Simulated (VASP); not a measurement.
# Ga3Sb (P1) in VASP: relaxation of cell and atoms with PBE

Aim: the relaxation of cell and atoms of Ga3Sb with PBE.

Everything below comes from runs of VASP 6.6.1. Logs are shortened: lines on timing, memory, paths and dates and some standing lists are left out, and cuts for length are marked.

### Step 1. The crystal as given

The typed cell holds 8 atoms: a = 6.226 Å, b = 6.335 Å, c = 5.270 Å, α = 89.76°, β = 89.92°, γ = 121.48°.

The cell was built by a generator and needn't be a form met in nature.

### Step 2. Relaxation of cell and atoms, PBE

INCAR reads:

```
SYSTEM = Ga3Sb
PREC = Normal ; ENCUT = 520
EDIFF = 1E-5 ; ISMEAR = 0
SIGMA = 0.15 ; LREAL = Auto
LASPH = .TRUE. ; NELM = 80
ALGO = Fast ; ISIF = 3
LWAVE = .FALSE. ; LCHARG = .FALSE.
GGA = PE ; IBRION = 2
NSW = 110 ; EDIFFG = -0.03
ISYM = 0 ; KPAR = 4
```

KPOINTS reads:

```
Automatic mesh
0
G
  4 4 4
  0 0 0
```

POSCAR reads:

```
Ga3Sb
1.0
    6.2253235200     -0.1125344100      0.0042657400
   -3.2101199200      5.4610384600      0.0134223600
    0.0036173700      0.0152315800      5.2698526000
Ga Sb
6 2
Direct
    0.1649185800      0.3497912300      0.7679336300
    0.6420543300      0.8379497600      0.7964929200
    0.1755801900      0.8776578600      0.7684022900
    0.8381546800      0.6719155000      0.2497466300
    0.3088353100      0.1509175100      0.2623713900
    0.8449261000      0.1582485100      0.2433476700
    0.6804791800      0.3674750300      0.7537287900
    0.3055614900      0.6783433300      0.2871291300
```

Potentials or basis: VASP PAW PBE potentials, release 64 (Ga_d, Sb).

Launch:

```sh
cat potpaw_PBE.64/Ga_d/POTCAR potpaw_PBE.64/Sb/POTCAR > POTCAR
mpirun -np 4 vasp_std > vasp.out
```

OUTCAR:

```text
SYSTEM = Ga3Sb
   PREC = Normal
   ENCUT = 520
   EDIFF = 1E-5
   ISMEAR = 0
   LREAL = Auto
   LASPH = .TRUE.
   NELM = 80
   ISIF = 3
   GGA = PE
   IBRION = 2
   NSW = 110
   EDIFFG = -0.03
   ISYM = 0

 ion  position               nearest neighbor table
   1  0.165  0.350  0.768-   7 3.08   8 3.09   7 3.15   8 3.28
   2  0.642  0.838  0.796-   7 3.12   8 3.14   8 3.23   7 3.24
   3  0.176  0.878  0.768-   7 3.05   7 3.09   8 3.13   8 3.28
   4  0.838  0.672  0.250-   8 2.90   5 2.92   7 3.10   7 3.12   8 3.34
   5  0.309  0.151  0.262-   6 2.91   4 2.92   8 2.99   7 3.27   7 3.33
   6  0.845  0.158  0.243-   5 2.91   8 3.05   8 3.15   7 3.30
   7  0.680  0.367  0.754-   3 3.05   1 3.08   3 3.09   4 3.10   4 3.12   2 3.12   1 3.15   2 3.24
                             5 3.27   6 3.30   5 3.33
   8  0.306  0.678  0.287-   4 2.90   5 2.99   6 3.05   1 3.09   3 3.13   2 3.14   6 3.15   2 3.23
                             1 3.28   3 3.28   4 3.34

IMPORTANT INFORMATION: All symmetrisations will be switched off!
NOSYMM: (Re-)initialisation of all symmetry stuff for point group C_1.

----------------------------------------------------------------------------------------

                                     Primitive cell

  volume of cell :     177.2525

  direct lattice vectors                    reciprocal lattice vectors
     6.225323520 -0.112534410  0.004265740     0.162359738  0.095439618 -0.000387300
    -3.210119920  5.461038460  0.013422360     0.003346101  0.185083589 -0.000537248
     0.003617370  0.015231580  5.269852600    -0.000139946 -0.000548664  0.189760310

  length of vectors
     6.226342034  6.334665826  5.269875854     0.188333627  0.185114613  0.189761155

  position of ions in fractional coordinates (direct lattice)
     0.164918580  0.349791230  0.767933630
     0.642054330  0.837949760  0.796492920
     0.175580190  0.877657860  0.768402290
     0.838154680  0.671915500  0.249746630
     0.308835310  0.150917510  0.262371390
     0.844926100  0.158248510  0.243347670
     0.680479180  0.367475030  0.753728790
     0.305561490  0.678343330  0.287129130

  ion indices of the primitive-cell ions
   primitive index   ion index
                 1           1
                 2           2
                 3           3
                 4           4
                 5           5
                 6           6
                 7           7
                 8           8

----------------------------------------------------------------------------------------

 KPOINTS: Automatic mesh

Automatic generation of k-mesh.
 Grid dimensions read from file:
 generate k-points for:    4    4    4

 Generating k-lattice:

  Cartesian coordinates                     Fractional coordinates (reciprocal lattice)
     0.040589934  0.023859905 -0.000096825     0.250000000  0.000000000  0.000000000
     0.000836525  0.046270897 -0.000134312     0.000000000  0.250000000  0.000000000
    -0.000034987 -0.000137166  0.047440078     0.000000000  0.000000000  0.250000000

  Length of vectors
     0.047083407  0.046278653  0.047440289

  Shift w.r.t. Gamma in fractional coordinates (k-lattice)
     0.000000000  0.000000000  0.000000000

 Subroutine IBZKPT returns following result:
 ===========================================

 Found     36 irreducible k-points:

 Following reciprocal coordinates:
            Coordinates               Weight
  0.000000  0.000000  0.000000      1.000000
  0.250000  0.000000  0.000000      2.000000
  0.500000  0.000000  0.000000      1.000000
  0.000000  0.250000  0.000000      2.000000
  0.250000  0.250000  0.000000      2.000000
  0.500000  0.250000  0.000000      2.000000
[... 16 lines left out ...]
  0.000000 -0.250000  0.250000      2.000000
  0.250000 -0.250000  0.250000      2.000000
 [... further k-points ...]
   k-points           NKPTS =     36   k-points in BZ     NKDIM =     36   number of bands    NBANDS=     52
   number of dos      NEDOS =    301   number of ions     NIONS =      8
   total plane-waves  NPLWV =  38880
   dimension x,y,z NGX =    36 NGY =   36 NGZ =   30
   dimension x,y,z NGXF=    72 NGYF=   72 NGZF=   60
   ions per type =               6   2
   NGX,Y,Z   is equivalent  to a cutoff of   9.61,  9.45,  9.46 a.u.
   NGXF,Y,Z  is equivalent  to a cutoff of  19.22, 18.90, 18.93 a.u.
 SYSTEM =  Ga3Sb
   PREC   = normal    normal or accurate (medium, high low for compatibility)
   ISTART =      0    job   : 0-new  1-cont  2-samecut
   ICHARG =      2    charge: 1-file 2-atom 10-const
   ISPIN  =      1    spin polarized calculation?
   LNONCOLLINEAR =      F non collinear calculations
   LSORBIT =      F    spin-orbit coupling
   LASPH  =      T    aspherical Exc in radial PAW
   ENCUT  =  520.0 eV  38.22 Ry    6.18 a.u.  11.58 11.78  9.80*2*pi/ulx,y,z
   NELM   =     80;   NELMIN=  2; NELMDL= -5     # of ELM steps
   EDIFF  = 0.1E-04   stopping-criterion for ELM
   LREAL  =      T    real-space projection
   EDIFFG = -.3E-01   stopping-criterion for IOM
   NSW    =    110    number of steps for IOM
   IBRION =      2    ionic relax: 0-MD 1-quasi-New 2-CG
   NFREE  =      1    steps in history (QN), initial steepest desc. (CG)
   ISIF   =      3    stress and relaxation
   ISYM   =      0    0-nonsym 1-usesym 2-fastsym
   POTIM  = 0.5000    time-step for ionic-motion
   TEBEG  =    0.0;   TEEND  =   0.0 temperature during run
   PSTRESS=    0.0 pullay stress
   NELECT =      88.0000    total number of electrons
   NUPDOWN=      -1.0000    fix difference up-down
   EMIN   =  10.00;   EMAX   =-10.00  energy-range for DOS
   EFERMI =   0.00;   METHOD = LEGACY
   ISMEAR =     0;   SIGMA  =   0.15  broadening in eV -4-tet -1-fermi 0-gaus
   EFERMI_NEDOS =   21; number of points for ismear=-14 and -15
   IALGO  =     68    algorithm
   IMIX   =      4    mixing-type and parameters
     AMIX     =   0.40;   BMIX     =  1.00
     AMIX_MAG =   1.60;   BMIX_MAG =  1.00
  volume/ion in A,a.u.               =      22.16       149.52
  Fermi-wavevector in a.u.,A,eV,Ry     =   1.296298  2.449649 22.863085  1.680389
  Thomas-Fermi vector in A             =   2.427763
   LORBIT       =      0    0 simple, 1 ext, 2 COOP (PROOUT), +10 PAW based schemes
   GGA     = PE    functional components
   LHFCALC =     F    Hartree Fock is set to
   AEXX    =    0.0000 exact exchange contribution
   IVDW    =     0    specifies the selected vdW correction
   LEPSILON=     F    determine dielectric tensor
   LRPA    =     F    only Hartree local field effects (RPA)
 conjugate gradient relaxation of ions
 non-spin polarized calculation
 RMM-DIIS sequential band-by-band and
 Gauss-broadening in eV      SIGMA  =   0.15
  energy-cutoff  :      520.00
  volume of cell :      177.25
 maximum number of plane-waves:      4794
   NGX = 23   NGY = 23   NGZ = 19

--------------------------------------- Ionic step        1  -------------------------------------------

 number of electron      87.9999948 magnetization

 Free energy of the ion-electron system (eV)
  ---------------------------------------------------
  ext. energy  EPLUGINS =         0.00000000
  ---------------------------------------------------
  free energy    TOTEN  =       -25.24776596 eV

  energy without entropy =      -25.21735285  energy(sigma->0) =      -25.23255940

------------------------ aborting loop because EDIFF is reached ----------------------------------------

  FORCE on cell =-STRESS in cart. coord.  units (eV):
  Direction    XX          YY          ZZ          XY          YZ          ZX
  --------------------------------------------------------------------------------------
  -------------------------------------------------------------------------------------
  Total        0.9474949      0.5750203     -1.9659786      1.3363896     -0.2294567      0.0160213
  in kB        8.5643657      5.1975839    -17.7703955     12.0795681     -2.0740493      0.1448156
  external PRESSURE =      -1.3361486 kB  Pullay stress =       0.0000000 kB
[... 107 lines left out ...]
  FREE ENERGIE OF THE ION-ELECTRON SYSTEM (eV)
  ---------------------------------------------------
  free  energy   TOTEN  =       -25.3570141692 eV

  energy  without entropy=      -25.3290349475  energy(sigma->0) =      -25.34302456

[... ionic steps 4 to 35 ...]

--------------------------------------- Ionic step       36  -------------------------------------------

 number of electron      87.9999989 magnetization

------------------------ aborting loop because EDIFF is reached ----------------------------------------

  FORCE on cell =-STRESS in cart. coord.  units (eV):
  Direction    XX          YY          ZZ          XY          YZ          ZX
  --------------------------------------------------------------------------------------
  -------------------------------------------------------------------------------------
  Total        0.1331049      0.1939407      0.2056960      0.1831220      0.0099528      0.0149956
  in kB        1.2214629      1.7797346      1.8876094      1.6804549      0.0913337      0.1376101
  external PRESSURE =       1.6296023 kB  Pullay stress =       0.0000000 kB
[... 69 lines left out ...]
  energy  without entropy=      -25.4051793398  energy(sigma->0) =      -25.41735651

--------------------------------------- Ionic step       38  -------------------------------------------

 number of electron      87.9999990 magnetization

 Free energy of the ion-electron system (eV)
  ---------------------------------------------------
  ext. energy  EPLUGINS =         0.00000000
  ---------------------------------------------------
  free energy    TOTEN  =       -25.42988164 eV

  energy without entropy =      -25.40563077  energy(sigma->0) =      -25.41775620

 E-fermi :   6.1303     XC(G=0): -10.5478

 val. band max:        6.1156103168   @ k =   0.0000   0.5000   0.0000
 cond. band min:       6.1587644033   @ k =   0.5000   0.5000   0.0000
 fundamental gap:      0.0431540865
 Fermi energy:         6.1303307977

 k-point     1 :       0.0000    0.0000    0.0000
  band No.  band energies     occupation
      1      -8.8713      2.00000
      2      -8.8559      2.00000
      3      -8.8522      2.00000
      4      -8.8486      2.00000
      5      -8.8482      2.00000
      6      -8.8174      2.00000
[... 1309 lines left out ...]
     51       9.7971      0.00000
     52      10.2821      0.00000

 [... further k-points ...]

------------------------ aborting loop because EDIFF is reached ----------------------------------------

  FORCE on cell =-STRESS in cart. coord.  units (eV):
  Direction    XX          YY          ZZ          XY          YZ          ZX
  --------------------------------------------------------------------------------------
  -------------------------------------------------------------------------------------
  Total        0.1858141      0.2119866      0.2005680      0.0881215      0.0053852      0.0108238
  in kB        1.7062181      1.9465440      1.8416942      0.8091661      0.0494489      0.0993883
  external PRESSURE =       1.8314854 kB  Pullay stress =       0.0000000 kB
[... 23 lines left out ...]
  FREE ENERGIE OF THE ION-ELECTRON SYSTEM (eV)
  ---------------------------------------------------
  free  energy   TOTEN  =       -25.4298816387 eV

  energy  without entropy=      -25.4056307705  energy(sigma->0) =      -25.41775620

 reached required accuracy - stopping structural energy minimisation
```

Run time: 11 min. Hardware: 4 MPI ranks of Intel Xeon Platinum 8488C (Sapphire Rapids), shared host; peak memory 0.34 GiB.

Results:

```
Free energy                            : -25.4299 eV
Relaxed volume                         : 21.81 Å³/atom
Relaxed cell                           : a = 6.254 Å, b = 6.228 Å, c = 5.154 Å, α = 90.04°, β = 90.19°, γ = 119.63°
Space group after relaxing (to 0.05 Å) : P1 (No. 1)
Energy gained by relaxing              : 22.8 meV/atom
Ionic steps                            : 38
Pressure after relaxing                : 0.2 GPa
Largest force after relaxing           : 0.027 eV/Å
Band gap on the k mesh                 : none (metal or under the smearing width)
```

Forces on the atoms (eV/Å):
```
Ga   0.007 -0.004  0.002
Ga   0.007 -0.003 -0.007
Ga  -0.024 -0.012  0.000
Ga  -0.002  0.008  0.002
Ga   0.011  0.017  0.004
Ga   0.014  0.004  0.003
Sb   0.005 -0.022  0.014
Sb  -0.018  0.011 -0.016
```

Step by step:
| step | energy change (eV) | largest force (eV/Å) | pressure (GPa) | volume (Å³) |
| --- | --- | --- | --- | --- |
| 1 | 0.0000 | 0.5171 | -0.13 | 177.25 |
| 2 | -0.0712 | 0.3665 | -0.23 | 176.75 |
| 3 | -0.1092 | 0.2450 | -0.14 | 176.04 |
| 4 | -0.1101 | 0.2292 | -0.06 | 175.92 |
| 5 | -0.1361 | 0.1811 | -0.06 | 175.50 |
| 6 | -0.1503 | 0.1457 | 0.04 | 175.10 |
| 7 | -0.1493 | 0.1025 | 0.27 | 174.26 |
| 8 | -0.1545 | 0.1220 | -0.04 | 174.73 |
| 9 | -0.1660 | 0.0875 | 0.29 | 174.28 |
| 10 | -0.1689 | 0.1026 | 0.39 | 174.02 |
| 11 | -0.1714 | 0.0797 | -0.34 | 176.37 |
| 12 | -0.1719 | 0.0854 | -0.08 | 175.53 |
| 13 | -0.1719 | 0.0834 | -0.31 | 175.90 |
| 14 | -0.1720 | 0.0845 | -0.16 | 175.74 |
| 15 | -0.1719 | 0.0817 | -0.31 | 175.79 |
| 16 | -0.1739 | 0.0678 | 0.40 | 173.79 |
| 17 | -0.1741 | 0.0686 | 0.00 | 174.36 |
| 18 | -0.1742 | 0.0669 | 0.14 | 174.17 |
| 19 | -0.1759 | 0.0571 | 0.26 | 174.30 |
| 20 | -0.1766 | 0.0483 | -0.03 | 174.37 |
| 21 | -0.1774 | 0.0459 | 0.18 | 174.51 |
| 22 | -0.1782 | 0.0434 | -0.24 | 175.44 |
| 23 | -0.1781 | 0.0520 | -0.12 | 175.23 |
| 24 | -0.1782 | 0.0417 | -0.40 | 175.35 |
| 25 | -0.1782 | 0.0582 | -0.05 | 175.26 |
| 26 | -0.1782 | 0.0437 | -0.38 | 175.31 |
| 27 | -0.1782 | 0.0503 | -0.06 | 175.28 |
| 28 | -0.1791 | 0.0360 | -0.21 | 175.18 |
| 29 | -0.1795 | 0.0382 | -0.05 | 175.13 |
| 30 | -0.1800 | 0.0389 | -0.16 | 175.03 |
| 31 | -0.1803 | 0.0388 | 0.10 | 174.83 |
| 32 | -0.1803 | 0.0518 | -0.23 | 174.96 |
| 33 | -0.1803 | 0.0369 | -0.08 | 174.90 |
| 34 | -0.1809 | 0.0404 | 0.23 | 174.68 |
| 35 | -0.1810 | 0.0505 | -0.04 | 174.67 |
| 36 | -0.1815 | 0.0323 | 0.16 | 174.59 |
| 37 | -0.1818 | 0.0307 | 0.00 | 174.56 |
| 38 | -0.1821 | 0.0270 | 0.18 | 174.48 |

Final structure:
```
Ga Sb
1.0
     6.25349    0.02749   -0.01073
    -3.10323    5.39981   -0.00276
    -0.00860   -0.00663    5.15419
Ga Sb
6 2
Direct
  0.16113 0.34256 0.76603
  0.64385 0.83873 0.77017
  0.16228 0.86919 0.76605
  0.82186 0.66590 0.26426
  0.33060 0.17886 0.26346
  0.83742 0.15819 0.26673
  0.67839 0.35659 0.76218
  0.32497 0.68228 0.27028
```

The run has no spin-orbit coupling, so splittings on Sb are missing.

The «fundamental gap» in VASP's log is the distance between the sampled levels on either side of the Fermi energy, which even a metal has on a finite mesh.

A second look at the settings:

There is a warning in the output of the VASP run above:

```
You have a (more or less) 'small supercell' and for smaller cells
it is recommended to use the reciprocal-space projection scheme!
The real-space optimization is not efficient for small cells and it
is also less accurate ...
Therefore, set LREAL=.FALSE. in the INCAR file.
```

LREAL = Auto evaluates the projectors on a real-space grid. That approximation is meant to save time in large cells, and LREAL = .FALSE. avoids its error.

So the calculation was run again with this line in the INCAR, and nothing else changed:

```
LREAL = .FALSE.
```

The warning no longer appears.

|  | first run | second run |
| --- | --- | --- |
| energy per atom, σ → 0 (eV) | -3.1772 | -3.1772 |
| relaxed volume per atom (Å³) | 21.81 | 21.78 |
| relaxed length of the first cell vector (Å) | 6.254 | 6.253 |
| relaxed length of the second cell vector (Å) | 6.228 | 6.219 |
| relaxed length of the third cell vector (Å) | 5.154 | 5.145 |

Here the values hardly move, which could only be known by checking.

Both runs used VASP 6.6.1, the later one in a build with local bug fixes. The second took 57 min on one core of an Intel Xeon Platinum 8259CL, on a shared host.
